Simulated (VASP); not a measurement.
# Mg3Si4H2O12 (Talc) with PBEsol: from relaxation to properties, part 2 of 2

Wanted: the relaxed cell of Mg3Si4H2O12 (Talc) and its properties. The start is a cell from a database of measured crystal structures.

VASP 6.6.1; PBEsol; plane waves and PAW (Mg, Si, H, O).

So far, gap on the k-mesh (eV): step 2 (full relaxation (PBEsol)) 5.22; step 3 (second relaxation) 5.23; step 4 (density, ELF and potential (PBEsol)) 5.23; step 6 (density of states (PBEsol)) 5.23.

### Step 7. Dielectric tensor and Born charges (PBEsol)

The response to a static field gives the electronic dielectric tensor and the Born charges. It needs tightly converged orbitals, hence the small EDIFF.

The input, INCAR:

```
SYSTEM = Mg3Si4H2O12
PREC = Accurate
ENCUT = 520
EDIFF = 1E-08
NELM = 100
ISMEAR = 0
SIGMA = 0.01
LREAL = Auto
ALGO = Fast
GGA = PS
NBANDS = 69
LORBIT = 11
LWAVE = .FALSE.
LCHARG = .FALSE.
KPAR = 8
LEPSILON = .TRUE.
```

The input, POSCAR:

```
Mg3Si4H2O12
1.0
    5.3062335910      0.0013240405     -0.0001091413
    2.6470423934      4.5986763247     -0.0015736300
    1.4318331714      0.0756363837      9.5094615427
Mg Si H O
3 4 2 12
Direct
    0.0000000000      0.0000000000      0.0000000000
    0.3327420992      0.3336679293      0.0000812906
    0.6672579008      0.6663320707      0.9999187094
    0.2588204334      0.9949050573      0.2864523463
    0.7411795666      0.0050949427      0.7135476537
    0.5917058925      0.3284551229      0.2865506526
    0.4082941075      0.6715448771      0.7134493474
    0.9434739278      0.6652340162      0.2123475983
    0.0565260722      0.3347659838      0.7876524017
    0.6360072144      0.3314487828      0.1148851598
    0.3639927856      0.6685512172      0.8851148402
    0.9712554959      0.6652151427      0.1100001432
    0.0287445041      0.3347848573      0.8899998568
    0.3041166327      0.9974337901      0.1148362639
    0.6958833673      0.0025662099      0.8851637361
    0.9101067275      0.1379290169      0.3444879478
    0.0898932725      0.8620709831      0.6555120522
    0.3873804087      0.1831632470      0.3453335116
    0.6126195913      0.8168367530      0.6546664884
    0.4327805601      0.6607877724      0.3450296409
    0.5672194399      0.3392122276      0.6549703591
```

The input, KPOINTS:

```
Automatic mesh
0
Gamma
7 7 4
0 0 0
```

The projector-augmented-wave data sets are Mg, Si, H and O (PBE family, release 64).

Run with:

```console
$ mpirun -np 8 vasp_std
```

Elapsed: 49 min, on 8 MPI ranks of Intel Xeon Platinum 8259CL at 2.50GHz (Skylake/Cascade Lake), shared host; peak memory 27 GiB.

Energies printed during the response cycles are not total energies of the cell.

Numbers from this step:

```yaml
bands: 69
irreducible_k_points: 99
fermi_energy: 1.162 eV
pressure: 0.02446 GPa
```

Electronic dielectric tensor with local fields:

```
2.62 0.00 0.00
0.00 2.62 0.00
0.00 0.00 2.41
```

Born effective charge (e), principal values of the symmetric part by kind of site:

| atom | atoms with these values | low | middle | high | mean |
| --- | --- | --- | --- | --- | --- |
| Mg1 | 1 | 1.76 | 2.03 | 2.04 | 1.94 |
| Mg2 | 2 | 1.79 | 2.01 | 2.03 | 1.94 |
| Si4 | 2 | 2.61 | 3.42 | 3.45 | 3.16 |
| Si6 | 2 | 2.64 | 3.41 | 3.44 | 3.16 |
| H8 | 2 | 0.17 | 0.49 | 0.49 | 0.39 |
| O10 | 4 | -1.84 | -1.55 | -1.55 | -1.65 |
| O12 | 2 | -1.48 | -1.48 | -1.02 | -1.33 |
| O16 | 4 | -2.81 | -1.15 | -1.05 | -1.67 |
| O18 | 2 | -2.82 | -1.10 | -1.06 | -1.66 |

In full for O18:

```
-2.37 -0.76  0.00
-0.76 -1.50  0.00
-0.01  0.00 -1.10
```

The Born charges sum to zero; the printed set may have that rule imposed, so this is no test. The Born charge of O depends strongly on direction, from -2.82 to -1.02 e, beside a nominal -2.

### Step 8. Optical spectrum (PBEsol)

LOPTICS sums transitions from filled to empty bands. NBANDS is raised for it.

The input, INCAR:

```
SYSTEM = Mg3Si4H2O12
PREC = Accurate
ENCUT = 520
EDIFF = 1E-06
NELM = 100
ISMEAR = 0
SIGMA = 0.05
LREAL = Auto
ALGO = Fast
GGA = PS
NBANDS = 216
LORBIT = 11
LWAVE = .FALSE.
LCHARG = .FALSE.
KPAR = 8
LOPTICS = .TRUE.
NEDOS = 1500
CSHIFT = 0.1
```

POSCAR is that of step 7.

The input, KPOINTS:

```
Automatic mesh
0
Gamma
6 6 3
0 0 0
```

Run with:

```console
$ mpirun -np 8 vasp_std
```

It took 10 min on 8 MPI ranks; peak memory 21 GiB; 83 min of CPU time.

These are independent-particle spectra without excitons or local fields. Their onset and peaks carry the functional's gap error, and fine structure and low peaks depend on the mesh and on CSHIFT.

Numbers from this step:

```
bands                : 216
irreducible k-points : 56
Fermi energy         : 1.281 eV
pressure             : 0.02402 GPa
```

The imaginary dielectric function has structure finer than the step of the table below, so its rows give means over 1 eV, whole bins alone (the curve runs from 0 to 25.0 eV). Peaks (eV: height): xx 10.0: 3.72, 13.4: 3.96; yy 10.0: 4.01, 13.4: 3.85; zz 10.3: 3.74, 16.7: 3.11.

Imaginary dielectric function against photon energy; means over each step:

| photon energy (eV) | xx | yy | zz |
| --- | --- | --- | --- |
| 1 | 0.00266 | 0.00266 | 0.00240 |
| 2 | 0.00579 | 0.00579 | 0.00512 |
| 3 | 0.0101 | 0.0101 | 0.00861 |
| 4 | 0.0179 | 0.0180 | 0.0139 |
| 5 | 0.0823 | 0.0840 | 0.0246 |
| 6 | 0.380 | 0.383 | 0.117 |
| 7 | 0.609 | 0.605 | 0.605 |
| 8 | 1.02 | 1.01 | 0.980 |
| 9 | 2.08 | 2.00 | 1.49 |
| 10 | 3.36 | 3.52 | 2.89 |
| 11 | 2.45 | 2.35 | 3.54 |
| 12 | 2.02 | 2.07 | 3.12 |
| 13 | 3.33 | 3.26 | 2.45 |
| 14 | 3.07 | 3.12 | 2.22 |
| 15 | 2.58 | 2.61 | 2.54 |
| 16 | 1.73 | 1.74 | 2.74 |
| 17 | 1.68 | 1.64 | 2.83 |
| 18 | 1.74 | 1.75 | 2.09 |
| 19 | 1.52 | 1.49 | 1.16 |
| 20 | 1.17 | 1.16 | 0.765 |
| 21 | 0.845 | 0.855 | 0.735 |
| 22 | 0.709 | 0.727 | 0.697 |
| 23 | 0.642 | 0.653 | 0.568 |
| 24 | 0.494 | 0.478 | 0.500 |

Table of real dielectric function by photon energy:

| photon energy (eV) | xx | yy | zz |
| --- | --- | --- | --- |
| 0.0 | 2.68 | 2.68 | 2.67 |
| 0.5 | 2.69 | 2.69 | 2.67 |
| 1.0 | 2.70 | 2.70 | 2.68 |
| 1.5 | 2.71 | 2.71 | 2.70 |
| 2.0 | 2.74 | 2.74 | 2.72 |
| 2.5 | 2.77 | 2.77 | 2.75 |
| 3.0 | 2.82 | 2.82 | 2.79 |
| 3.5 | 2.87 | 2.87 | 2.84 |
| 4.0 | 2.95 | 2.95 | 2.90 |
| 4.5 | 3.05 | 3.05 | 2.97 |
| 5.0 | 3.22 | 3.22 | 3.08 |
| 5.5 | 3.43 | 3.44 | 3.22 |
| 6.0 | 3.31 | 3.32 | 3.44 |
| 6.5 | 3.53 | 3.52 | 3.73 |
| 7.0 | 3.64 | 3.64 | 3.83 |
| 7.5 | 3.74 | 3.74 | 3.69 |
| 8.0 | 3.82 | 3.80 | 3.83 |
| 8.5 | 4.24 | 4.22 | 3.90 |
| 9.0 | 4.37 | 4.36 | 4.07 |
| 9.5 | 3.90 | 4.20 | 4.19 |
| 10.0 | 3.01 | 2.93 | 4.52 |
| 10.5 | 1.91 | 1.65 | 3.13 |
| 11.0 | 1.62 | 1.78 | 2.57 |
| 11.5 | 1.91 | 1.91 | 1.99 |
| 12.0 | 2.24 | 2.28 | 1.29 |
| 12.5 | 2.74 | 2.71 | 1.22 |
| 13.0 | 2.54 | 2.47 | 1.38 |
| 13.5 | 1.07 | 1.22 | 1.21 |
| 14.0 | 0.917 | 0.954 | 1.30 |
| 14.5 | 0.598 | 0.629 | 1.43 |
| 15.0 | 0.228 | 0.129 | 1.60 |
| 15.5 | 0.0143 | -0.0282 | 1.06 |
| 16.0 | 0.173 | 0.164 | 0.730 |
| 16.5 | 0.495 | 0.410 | 0.812 |
| 17.0 | 0.437 | 0.506 | 0.0661 |
| 17.5 | 0.517 | 0.542 | -0.271 |
| 18.0 | 0.303 | 0.316 | -0.826 |
| 18.5 | 0.181 | 0.143 | -0.644 |
| 19.0 | 0.0272 | 0.00718 | -0.648 |
| 19.5 | -0.0456 | -0.0328 | -0.334 |
| 20.0 | -0.0948 | -0.0501 | -0.150 |
| 20.5 | -0.0705 | -0.0456 | 0.0452 |
| 21.0 | 0.0188 | -3.8e-4 | 0.103 |
| 21.5 | 0.0859 | 0.0987 | 0.150 |
| 22.0 | 0.180 | 0.192 | 0.131 |
| 22.5 | 0.192 | 0.190 | 0.138 |
| 23.0 | 0.211 | 0.173 | 0.235 |
| 23.5 | 0.185 | 0.168 | 0.238 |
| 24.0 | 0.271 | 0.235 | 0.271 |
| 24.5 | 0.299 | 0.313 | 0.312 |

Its static limit, 2.68, stands beside 2.55 from the response with local fields; local fields, the finite band count and the meshes make the difference. The mean of ε2 over directions passes 5 % of its top at 5.57 eV, against a least direct gap of 5.23 eV on this mesh, so the first direct transitions are weak, forbidden or few.

### Step 9. Results

| Item | Value |
| --- | --- |
| relaxed volume | 11.05 Å³/atom |
| relaxed conventional cell a, b, c | 5.306, 5.306, 9.617 Å; angles 81.4, 85.4, 60.1° |
| space group after relaxing, within 0.02 Å | P-1 (No. 2) |
| band gap | 5.23 eV, direct |
| gap among the points of the DOS mesh alone, an upper bound | 5.23 eV |
| electronic dielectric constant, mean | 2.55 |
| strongest peak of ε2, mean over directions | 10.1 eV |
| ε1 at zero frequency, no local fields, mean | 2.68 |

**Reading.** With PBEsol, Mg3Si4H2O12 (Talc) relaxes to 11.05 Å³/atom in space group P-1 (held by the symmetry of the run) and has a direct gap of 5.23 eV. Against the listed cell the volume lies +2.3 %. Bands along the symmetry lines (PBEsol): The path shows a direct gap of 5.23 eV (valence top at Γ, conduction bottom at Γ). Dielectric tensor and Born charges (PBEsol): The principal values of the electronic dielectric tensor with local fields are 2.41, 2.62 and 2.62. Dielectric tensor and Born charges (PBEsol): Mean Born effective charge: Mg1 1.94, Mg2 1.94, Si4 3.16, Si6 3.16, H8 0.39, O10 -1.65 e. Semilocal functionals usually underestimate gaps. The bonds form layers, and without a dispersion term the spacing between them, and what depends on it, is unreliable. No search among competing phases was made, and a listed structure need not be the one stable at ambient conditions. All values are for a static lattice at zero temperature.

### A check: projectors in real space

The log of the dielectric run in step 7 has this warning:

```text
 -----------------------------------------------------------------------------
|                                                                             |
|           W    W    AA    RRRRR   N    N  II  N    N   GGGG   !!!           |
|           W    W   A  A   R    R  NN   N  II  NN   N  G    G  !!!           |
|           W    W  A    A  R    R  N N  N  II  N N  N  G       !!!           |
|           W WW W  AAAAAA  RRRRR   N  N N  II  N  N N  G  GGG   !            |
|           WW  WW  A    A  R   R   N   NN  II  N   NN  G    G                |
|           W    W  A    A  R    R  N    N  II  N    N   GGGG   !!!           |
|                                                                             |
|     Linear response in principle supports LREAL = Auto (or                  |
|     LREAL=.TRUE.). However, in some cases we have found that the            |
|     real-space projection is not sufficiently accurate.                     |
|     I strongly recommend that you switch it off by setting                  |
|     LREAL=.FALSE.                                                           |
|                                                                             |
 -----------------------------------------------------------------------------
```

Projectors in real space are an approximation that saves time in large cells, and a response is more sensitive to it than an energy is.

The rerun applies the projectors in reciprocal space. Changes to INCAR:

```diff
-LREAL = Auto
+LREAL = .FALSE.
-KPAR = 8
+KPAR = 1
```

VASP rounds the bands to 80 for these ranks. The runs of the test:

| run | LREAL | gap (eV) | pressure (GPa) | ε∞ xx | ε∞ zz | wall time |
| --- | --- | --- | --- | --- | --- | --- |
| first run | Auto | 5.226 | 0.02 | 2.621 | 2.410 | 49 min |
| rerun | off | 5.226 | 0.04 | 2.621 | 2.410 | 58 min |

The first run was on 8 MPI ranks of Intel Xeon Platinum 8259CL at 2.50GHz (Skylake/Cascade Lake), shared host. The rerun used another build of VASP 6.6.1, on 16 MPI ranks of AMD EPYC (Zen 3) in a virtual machine, shared host.

The pressure goes from 0.02 to 0.04 GPa. The other numbers above are still those of the first settings.

[Lines on the potential files, build, host, timing and source positions are cut from VASP's logs without a mark.]

[Logs are printed without paths, hosts, clocks, repeated set-up lines and the standing remarks that a program may print on its own settings, such as how far it seeks lower states.]

[Hosts, paths, dates, database ids (printed as entryN), source tags and the programs' standing remarks are cut or masked in the printed files.]

[In band tables of VASP the shares of atoms and orbitals are scaled to a sum of 1 inside the atoms' spheres.]
